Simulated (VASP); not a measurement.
**Gd6N: single point with PBE**

Gd6N:

```xyz
7
Lattice="3.1488 1.8179 5.8712 -3.1488 1.8179 5.8712 0.0000 -3.6359 5.8712" Properties=species:S:1:pos:R:3 pbc="T T T"
Gd    1.0060   -1.9090    7.2662
Gd   -2.1562    0.0833    7.2662
Gd    1.1502    1.8257    7.2662
Gd   -1.0060    1.9090   10.3472
Gd    2.1562   -0.0833   10.3472
Gd   -1.1502   -1.8257   10.3472
N     0.0000    0.0000    0.0000
```

This cell differs from its parent crystal: with an interstitial atom.

| Quantity | Value |
| --- | --- |
| Program | VASP 6.6.1 |
| Task | single point |
| Functional | PBE |
| Potentials or basis | VASP PAW PBE potentials, release 64 (Gd, N) |
| Cutoff | 520 eV |
| k mesh | 3 × 3 × 3 |
| Occupations | gaussian, width 0.2 eV |
| Spin | collinear spin, ferromagnetic start |
| Starting moments | [7.0, 7.0, 7.0, 7.0, 7.0, 7.0, 0.0] μB |

The pressure is 4.2 GPa. The largest force is 0.360 eV/Å. The net moment is 27.00 μB per cell, the site moments are Gd +5.93; N -0.26 μB and the valence electrons inside the program's atomic spheres are Gd 15.32; N 3.63.

Forces in eV/Å, atoms in the order of the input:
```
Gd   0.068  0.165  0.313
Gd   0.109 -0.141  0.313
Gd  -0.176 -0.024  0.313
Gd  -0.068 -0.165 -0.313
Gd  -0.109  0.141 -0.313
Gd   0.176  0.024 -0.313
N    0.000  0.000  0.000
```

Stress tensor (GPa, compression positive):
```
3.82 0.00 0.00
0.00 3.82 0.00
0.00 0.00 4.88
```

Levels at points of the mesh, in eV from the Fermi level:
Spin up:
```csv
k point,band 66,band 67,band 68,band 69,band 70
"(0.00, 0.00, 0.00)",-4.19,-4.19,-3.98,-3.94,-3.79
```
Spin down:
```tsv
k point	band 41	band 42	band 43	band 44	band 45	band 46
(0.00, 0.00, 0.00)	-0.38	-0.38	0.02	0.20	0.31	0.35
```

Wall time 27 min on 1 thread of Intel(R) Xeon(R) Platinum 8488C (Sapphire Rapids), on a shared host, peak memory 0.61 GiB.

Caveat: the k points lie up to 0.40 Å⁻¹ apart; the cell differs from its parent crystal (with an interstitial atom); the highest band isn't always empty, so the run may have too few bands; spin-orbit coupling is left out, which moves the levels of the heavy elements; semilocal functionals describe open f shells poorly, which spoils levels, moments and volumes. The state reached can hang on the start; a lower one may exist.

Refining the calculation:

The output of the VASP run above holds a warning:

```
Your highest band is occupied at some k-points! Unless you are
performing a calculation for an insulator or semiconductor, without
unoccupied bands, you have included TOO FEW BANDS!! Please increase
the parameter NBANDS in file INCAR to ensure that the highest band
is unoccupied at all k-points. It is always recommended to include
a few unoccupied bands to accelerate the convergence of
molecular-dynamics runs (even for insulators or semiconductors),
since the presence of unoccupied bands improves wavefunction
prediction and helps to suppress 'band-crossings'.
```

With 70 bands the highest one wasn't always empty. A run without an empty band can't tell whether further states should be occupied, and if they should, its results are off.

The run was repeated with this line in the INCAR, all else as before:

```
NBANDS = 98
```

The warning no longer appears.

|  | first run | second run |
| --- | --- | --- |
| energy per atom, σ → 0 (eV) | -10.3452 | -11.6364 |
| pressure (GPa) | 4.17 | 0.38 |
| size of the cell's net moment (μB) | 27.00 | 46.04 |
| largest force on an atom (eV/Å) | 0.360 | 0.060 |

With the change the energy per atom falls by 1.2912 eV and the net moment rises by 19.04 μB. The two runs also end with different moments, so these changes may include one of magnetic state.

Both runs used VASP 6.6.1, the later one in a build with local bug fixes that don't change this comparison. The second took 37 min on one core of an Intel Xeon Platinum 8259CL, on a shared host.

Launch command:

```sh
cat potpaw_PBE.64/Gd/POTCAR potpaw_PBE.64/N/POTCAR > POTCAR
mpirun -np 1 vasp_std > vasp.out
```
